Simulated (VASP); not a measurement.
Set up this calculation in VASP 6.6.1, as the native input.

```
Task                   : single point
Functional             : r2SCAN
Potentials or basis    : VASP PAW PBE potentials, release 64 (Na_sv, Ca_sv, F)
Cutoff                 : 660 eV
k mesh                 : 6 × 6 × 6
Occupations            : gaussian, width 0.01 eV
Spin                   : no spin polarisation
Dipole correction      : no
Further INCAR settings : ALGO = Normal; EDIFF = 1e-06; NBANDS = 28
```

Crystal: NaCaF3.

```
CELL_PARAMETERS angstrom
4.42394 0.00000 0.00000
0.00000 4.42394 0.00000
0.00000 0.00000 4.42394
ATOMIC_POSITIONS crystal
Na 0.00000 0.00000 0.00000
Ca 0.50000 0.50000 0.50000
F 0.50000 0.50000 0.00000
F 0.50000 0.00000 0.50000
F 0.00000 0.50000 0.50000
```

One way to write it, as run:

POSCAR

```
NaCaF3
1.0
    4.4239398637      0.0000000000      0.0000000000
    0.0000000000      4.4239398637      0.0000000000
    0.0000000000      0.0000000000      4.4239398637
Na Ca F
1 1 3
Direct
    0.0000000000      0.0000000000      0.0000000000
    0.5000000000      0.5000000000      0.5000000000
    0.5000000000      0.5000000000      0.0000000000
    0.5000000000      0.0000000000      0.5000000000
    0.0000000000      0.5000000000      0.5000000000
```

INCAR.step1

```
PREC = Accurate
ENCUT = 660
ISMEAR = 0
SIGMA = 0.01
LREAL = False
LASPH = True
NELM = 120
NBANDS = 28
GGA = PE
ALGO = Normal
EDIFF = 1E-5
LWAVE = True
LCHARG = False
GGA_COMPAT = False
```

INCAR.step2

```
PREC = Accurate
ENCUT = 660
EDIFF = 1E-6
ISMEAR = 0
SIGMA = 0.01
LREAL = False
LASPH = True
NELM = 120
ALGO = Normal
ISIF = 2
LWAVE = False
LCHARG = True
METAGGA = R2SCAN
LMIXTAU = True
LELF = True
LVHAR = True
NBANDS = 28
ISTART = 1
GGA_COMPAT = False
```

KPOINTS

```
Automatic mesh
0
Gamma
  6 6 6
```

Potentials or basis: VASP PAW PBE potentials, release 64 (Na_sv, Ca_sv, F).

Launch:

```bash
$ cat potpaw_PBE.64/Na_sv/POTCAR potpaw_PBE.64/Ca_sv/POTCAR potpaw_PBE.64/F/POTCAR > POTCAR
$ cp INCAR.step1 INCAR
$ mpirun -np 1 vasp_std > vasp.out
$ cp INCAR.step2 INCAR
$ mpirun -np 1 vasp_std > vasp.out
```

It gave:

- Band gap on the k mesh: 5.83 eV (least direct gap 5.99 eV)

Wall time 9 min on 1 thread of AMD EPYC 7571, with other jobs on the host, peak memory 0.25 GiB.

Follow-up:

A setting needs another look in the VASP run above. ENCUT = 660 eV leaves little margin over the default cutoff (ENMAX) of the Na_sv potential. An incomplete basis shows most in the stress, where it acts as a false pressure (Pulay stress), and so also in a relaxed cell. The usual choice for stresses is about 1.3 times the largest ENMAX.

The run was repeated with this line in the INCAR, all else as before:

```
ENCUT = 840
```

|  | first run | second run |
| --- | --- | --- |
| pressure (GPa) | -2.34 | -1.00 |
| gap on the k mesh (eV) | 5.83 | 5.83 |

With the change the pressure rises by 1.34 GPa. As far as this setting goes, the second run's values are the better ones. The other settings and the input cell are as before, and weren't tested.

Both runs used VASP 6.6.1, the later one in a build with local bug fixes that don't change this comparison. The second took 146 s on one core of an Intel Xeon 6975P-C, on a shared host.
